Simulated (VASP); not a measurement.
The system is NbPdSe3.

```
CELL_PARAMETERS angstrom
4.69423 0.00000 0.00000
0.00000 4.69423 0.00000
0.00000 0.00000 4.69423
ATOMIC_POSITIONS crystal
Nb 0.00000 0.00000 0.00000
Pd 0.50000 0.50000 0.50000
Se 0.00000 0.50000 0.50000
Se 0.50000 0.00000 0.50000
Se 0.50000 0.50000 0.00000
```

The cell was generated, and may not be a known phase.

| Item | Value |
| --- | --- |
| Program | VASP 6.6.1 |
| Task | relaxation of cell and atoms |
| Functional | PBE |
| Potentials or basis | VASP PAW PBE potentials, release 64 (Nb_sv, Pd, Se) |
| Cutoff | 600 eV |
| k mesh | 4 × 4 × 4 |
| Occupations | gaussian, width 0.1 eV |
| Spin | no spin polarisation |

At the start: pressure 8.5 GPa; volume 20.69 Å³/atom.

Problem. How do energy, volume and symmetry change on relaxing?

Solution. Over 3 steps the energy falls by 43.4 meV/atom and the volume is 22.48 Å³/atom (+8.7 %); space group Pm-3m (No. 221, to 0.1 Å) before and after.

Step by step:
| step | energy change (eV) | largest force (eV/Å) | pressure (GPa) | volume (Å³) |
| --- | --- | --- | --- | --- |
| 1 | 0.0000 | 0.0000 | 8.47 | 103.44 |
| 2 | -0.0737 | 0.0000 | -5.12 | 120.69 |
| 3 | -0.2169 | 0.0000 | -0.04 | 112.40 |

Final structure:
```cif
data_structure
_symmetry_space_group_name_H-M 'P 1'
_symmetry_Int_Tables_number 1
_cell_length_a 4.8260
_cell_length_b 4.8260
_cell_length_c 4.8260
_cell_angle_alpha 90.000
_cell_angle_beta 90.000
_cell_angle_gamma 90.000
_cell_volume 112.40
loop_
_atom_site_label
_atom_site_type_symbol
_atom_site_fract_x
_atom_site_fract_y
_atom_site_fract_z
_atom_site_occupancy
Nb1 Nb 0.00000 0.00000 0.00000 1
Pd1 Pd 0.50000 0.50000 0.50000 1
Se1 Se 0.00000 0.50000 0.50000 1
Se2 Se 0.50000 0.00000 0.50000 1
Se3 Se 0.50000 0.50000 0.00000 1
```

Caveat: the highest band isn't always empty, so the run may have too few bands.

Time and hardware: the PBE cell relaxation behind this (5 atoms in its input) needed 5 min of wall time on one MPI rank of Intel Xeon 8259CL. Command: `mpirun -np 1 vasp_std > vasp.out`. The host was shared, so the time is rough.

Refining the calculation:

There is a warning in the output of the VASP run above:

```
Your highest band is occupied at some k-points! Unless you are
performing a calculation for an insulator or semiconductor, without
unoccupied bands, you have included TOO FEW BANDS!! Please increase
the parameter NBANDS in file INCAR to ensure that the highest band
is unoccupied at all k-points. It is always recommended to include
a few unoccupied bands to accelerate the convergence of
molecular-dynamics runs (even for insulators or semiconductors),
since the presence of unoccupied bands improves wavefunction
prediction and helps to suppress 'band-crossings'.
```

With 24 bands the highest one wasn't always empty. A run without an empty band can't tell whether further states should be occupied, and if they should, its results are off.

So the calculation was run again with this line in the INCAR, all else as before:

```
NBANDS = 34
```

The warning no longer appears.

|  | first run | second run |
| --- | --- | --- |
| energy per atom, σ → 0 (eV) | -4.5710 | -4.5736 |
| relaxed volume per atom (Å³) | 22.48 | 22.46 |
| relaxed length of the first cell vector (Å) | 4.826 | 4.825 |

With the change the energy per atom falls by 0.0026 eV. As far as this setting goes, the second run's values are the better ones. The other settings and the input cell are as before, and weren't tested.

Both runs used VASP 6.6.1, the later one in a build with local bug fixes that don't change this comparison. The second took 148 s on one core of an Intel Xeon Platinum 8375C, on a shared host.
